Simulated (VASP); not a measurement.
Crystal: Se.

```
CELL_PARAMETERS angstrom
5.98017 0.00000 0.00000
0.00000 5.98017 0.00000
0.00000 0.00000 5.98017
ATOMIC_POSITIONS crystal
Se 0.50000 0.50000 0.50000
Se 0.00000 0.00000 0.00000
Se 0.25000 0.00000 0.50000
Se 0.50000 0.25000 0.00000
Se 0.50000 0.75000 0.00000
Se 0.75000 0.00000 0.50000
Se 0.00000 0.50000 0.75000
Se 0.00000 0.50000 0.25000
```

| Item | Value |
| --- | --- |
| Program | VASP 6.6.1 |
| Task | relaxation of cell and atoms |
| Functional | PBE |
| Potentials or basis | VASP PAW PBE potentials, release 64 (Se) |
| Cutoff | 600 eV |
| k mesh | 4 × 4 × 4 |
| Occupations | gaussian, width 0.1 eV |
| Spin | no spin polarisation |

At the start: pressure -9.0 GPa; volume 26.73 Å³/atom.

Task: How do energy, volume and symmetry change on relaxing?

Result: Over 3 steps the energy falls by 209.0 meV/atom and the volume is 20.93 Å³/atom (-21.7 %); space group Pm-3n (No. 223, to 0.1 Å) before and after.

The path:
| step | energy change (eV) | largest force (eV/Å) | pressure (GPa) | volume (Å³) |
| --- | --- | --- | --- | --- |
| 1 | 0.0000 | 0.0000 | -9.04 | 213.86 |
| 2 | -1.6594 | 0.0000 | -1.20 | 170.51 |
| 3 | -1.6716 | 0.0000 | -0.06 | 167.47 |

Final structure:
```
Se
1.0
     5.51203    0.00000    0.00000
     0.00000    5.51203    0.00000
     0.00000    0.00000    5.51203
Se
8
Direct
  0.50000 0.50000 0.50000
  0.00000 0.00000 0.00000
  0.25000 0.00000 0.50000
  0.50000 0.25000 0.00000
  0.50000 0.75000 0.00000
  0.75000 0.00000 0.50000
  0.00000 0.50000 0.75000
  0.00000 0.50000 0.25000
```

Caveat: the volume moved by over 15 % at a fixed basis, so the end points are rough; the highest band isn't always empty, so the run may have too few bands.

Run time: the PBE cell relaxation behind this (8 atoms in its input) needed 8.9 min (wall time) on one MPI rank of virtual AMD Turin. Launch command: `mpirun -np 1 vasp_std > vasp.out`. The host was shared with other jobs.

Refining the calculation:

The output of the VASP run above holds a warning:

```
Your highest band is occupied at some k-points! Unless you are
performing a calculation for an insulator or semiconductor, without
unoccupied bands, you have included TOO FEW BANDS!! Please increase
the parameter NBANDS in file INCAR to ensure that the highest band
is unoccupied at all k-points. It is always recommended to include
a few unoccupied bands to accelerate the convergence of
molecular-dynamics runs (even for insulators or semiconductors),
since the presence of unoccupied bands improves wavefunction
prediction and helps to suppress 'band-crossings'.
```

With 29 bands the highest one wasn't always empty. A run without an empty band can't tell whether further states should be occupied, and if they should, its results are off.

The run was repeated with this line in the INCAR, and nothing else changed:

```
NBANDS = 41
```

The warning no longer appears.

|  | first run | second run |
| --- | --- | --- |
| energy per atom, σ → 0 (eV) | -2.7371 | -2.7410 |
| relaxed volume per atom (Å³) | 20.93 | 20.91 |
| relaxed length of the first cell vector (Å) | 5.512 | 5.510 |

With the change the energy per atom falls by 0.0039 eV. As far as this setting goes, the second run's values are the better ones. But the second run ends far from its input cell, whose plane waves it kept, so it should be relaxed again from there. The other settings and the input cell are as before, and weren't tested.

Both runs used VASP 6.6.1, the later one in a build with local bug fixes that don't change this comparison. The second took 240 s on one core of an Intel Xeon 6975P-C, on a shared host.
